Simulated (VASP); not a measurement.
A run of VASP 6.6.1 is set up as follows.

INCAR

```
SYSTEM = CsEu3
PREC = Accurate
ENCUT = 520
EDIFF = 1E-6
ISMEAR = -1
SIGMA = 0.1
LREAL = .FALSE.
LASPH = .TRUE.
NELM = 150
ALGO = Normal
ISIF = 2
LWAVE = .FALSE.
LCHARG = .FALSE.
ISPIN = 2
MAGMOM = 0 9.1 9.1 9.1
LORBIT = 11
LMAXMIX = 6
GGA = PE
NBANDS = 42
```

File KPOINTS:

```
Automatic mesh
0
G
  4 4 4
  0 0 0
```

File POSCAR:

```
CsEu3
1.0
    0.0000000000      4.8848832617      4.8848832617
    4.8848832617      0.0000000000      4.8848832617
    4.8848832617      4.8848832617      0.0000000000
Cs Eu
1 3
Direct
    0.0000000000      0.0000000000      0.0000000000
    0.2500000000      0.2500000000      0.2500000000
    0.7500000000      0.7500000000      0.7500000000
    0.5000000000      0.5000000000      0.5000000000
```

Potentials or basis: VASP PAW PBE potentials, release 64 (Cs_sv, Eu).

Run with:

```console
$ cat potpaw_PBE.64/Cs_sv/POTCAR potpaw_PBE.64/Eu/POTCAR > POTCAR
$ mpirun -np 1 vasp_std > vasp.out
```

Question: Predict the net moment.

Answer: 22.34 μB per cell.

Question: Estimate the site moments.

Answer: Cs +0.03; Eu +6.74, +6.73 (equal values listed once) μB.

Question: Predict the pressure.

Answer: -0.8 GPa.

Caveat: the highest band isn't always empty, so the run may have too few bands. The state reached can hang on the start; a lower one may exist.

Timing: the PBE single point behind this (4 atoms in its input) took 22 min of wall time on one MPI rank of Intel Xeon Platinum 8488C (Sapphire Rapids). The host was shared, so the time is rough.

A second look at the settings:

There is a warning in the output of the VASP run above:

```
Your highest band is occupied at some k-points! Unless you are
performing a calculation for an insulator or semiconductor, without
unoccupied bands, you have included TOO FEW BANDS!! Please increase
the parameter NBANDS in file INCAR to ensure that the highest band
is unoccupied at all k-points. It is always recommended to include
a few unoccupied bands to accelerate the convergence of
molecular-dynamics runs (even for insulators or semiconductors),
since the presence of unoccupied bands improves wavefunction
prediction and helps to suppress 'band-crossings'.
```

With 42 bands the highest one wasn't always empty. A run without an empty band can't tell whether further states should be occupied, and if they should, its results are off.

So the calculation was run again with this line in the INCAR, all else as before:

```
NBANDS = 59
```

The warning no longer appears.

|  | first run | second run |
| --- | --- | --- |
| energy per atom, σ → 0 (eV) | -8.4917 | -8.4890 |
| size of the cell's net moment (μB) | 22.34 | 22.50 |

With the change the net moment rises by 0.16 μB and the energy per atom rises by 0.0027 eV. As far as this setting goes, the second run's values are the better ones. The other settings and the input cell are as before, and weren't tested.

Both runs used VASP 6.6.1, the later one in a build with local bug fixes that don't change this comparison. The second took 10 min on one core of an Intel Xeon Platinum 8375C, on a shared host.
